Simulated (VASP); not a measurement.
Input of a VASP 6.6.1 run:

The input INCAR:

```
SYSTEM = Mg7CoO8
  PREC = Accurate
  ENCUT = 520
  EDIFF = 1E-6
  ISMEAR = 0
  SIGMA = 0.01
  LREAL = Auto
  LASPH = .True.
  NELM = 200
  ALGO = Normal
  ISIF = 2
  LWAVE = .False.
  LCHARG = .False.
  ISPIN = 2
  MAGMOM = 0 0 0 0 0.01 0 0 2.79 0.05 0.05 0 0.05 0.06 0 0.05 0.05
  LORBIT = 11
  LMAXMIX = 4
  LDAU = .True.
  LDAUTYPE = 2
  LDAUL = -1 2 -1
  LDAUU = 0 3.2 0
  LDAUJ = 0 0 0
  LDAUPRINT = 1
  NBANDS = 86
  ISYM = 0
  GGA_COMPAT = .False.
```

File KPOINTS:

```
regular mesh
0
Gamma
  2 2 2
  0 0 0
```

Contents of POSCAR:

```
Mg7CoO8
1.0
    0.0000000000      4.3481000000      4.3481000000
    4.3481000000      0.0000000000      4.3481000000
    4.3481000000      4.3481000000      0.0000000000
Mg Co O
7 1 8
Direct
    0.9878010300      0.0057530400      0.9997875400
    0.0118038800      0.9804527600      0.5056642300
    0.9940867800      0.4995929100      0.5018981300
    0.4854816700      0.0118115900      0.0032462600
    0.5000057000      0.0016869000      0.4901239900
    0.4926855500      0.5014766500      0.9922720000
    0.5042112800      0.4837419100      0.5051861700
    0.9925552600      0.4956245300      0.0071453000
    0.2465326700      0.2464134700      0.2544617500
    0.2505876800      0.2420425700      0.7473136800
    0.2398825400      0.7674873200      0.2447471300
    0.2519085200      0.7454308000      0.7508721200
    0.7450322800      0.2540688200      0.2419650800
    0.7568658400      0.2451120500      0.7499844900
    0.7513899700      0.7565027500      0.2479999100
    0.7497856600      0.7444421100      0.7378618100
```

Potentials or basis: VASP PAW LDA potentials, release 64 (Mg_sv, Co_sv, O).

The run is started by

```bash
$ cat potpaw_LDA.64/Mg_sv/POTCAR potpaw_LDA.64/Co_sv/POTCAR potpaw_LDA.64/O/POTCAR > POTCAR
$ mpirun -np 1 vasp_std > vasp.out
```

Question: Predict the net moment.

Answer: 3.00 μB per cell.

Question: Predict the band gap on the k mesh.

Answer: 1.98 eV.

Question: What does it give for the largest force?

Answer: 0.691 eV/Å.

Question: What does it give for the site moments?

Answer: Mg -0.00, +0.01 (equal values listed once); Co +2.60; O +0.04, -0.00, +0.05 (equal values listed once) μB.

Eigenvalues of the final occupation matrices:
```csv
site,spin,trace,eigenvalues
site 8 d,1,4.64,0.91 0.91 0.92 0.95 0.95
site 8 d,2,2.05,0.03 0.11 0.12 0.90 0.90
```

Caveat: the k points lie up to 0.63 Å⁻¹ apart. The state reached can hang on the start; a lower one may exist.

Checking the settings:

A setting needs another look in the VASP run above. ENCUT = 520 eV leaves little margin over the default cutoff (ENMAX) of the Mg_sv potential. An incomplete basis shows most in the stress, where it acts as a false pressure (Pulay stress), and so also in a relaxed cell. The usual choice for stresses is about 1.3 times the largest ENMAX.

The run was repeated with this line in the INCAR, all else as before:

```
ENCUT = 650
```

|  | first run | second run |
| --- | --- | --- |
| pressure (GPa) | -18.74 | -17.69 |
| gap on the k mesh (eV) | 1.98 | 1.99 |
| size of the cell's net moment (μB) | 3.00 | 3.00 |
| largest force on an atom (eV/Å) | 0.691 | 0.690 |

With the change the pressure rises by 1.05 GPa. As far as this setting goes, the second run's values are the better ones. The other settings and the input cell are as before, and weren't tested.

Both runs used VASP 6.6.1, the later one in a build with local bug fixes that don't change this comparison. The second took 24 min on one core of an Intel Xeon 6975P-C, on a shared host.
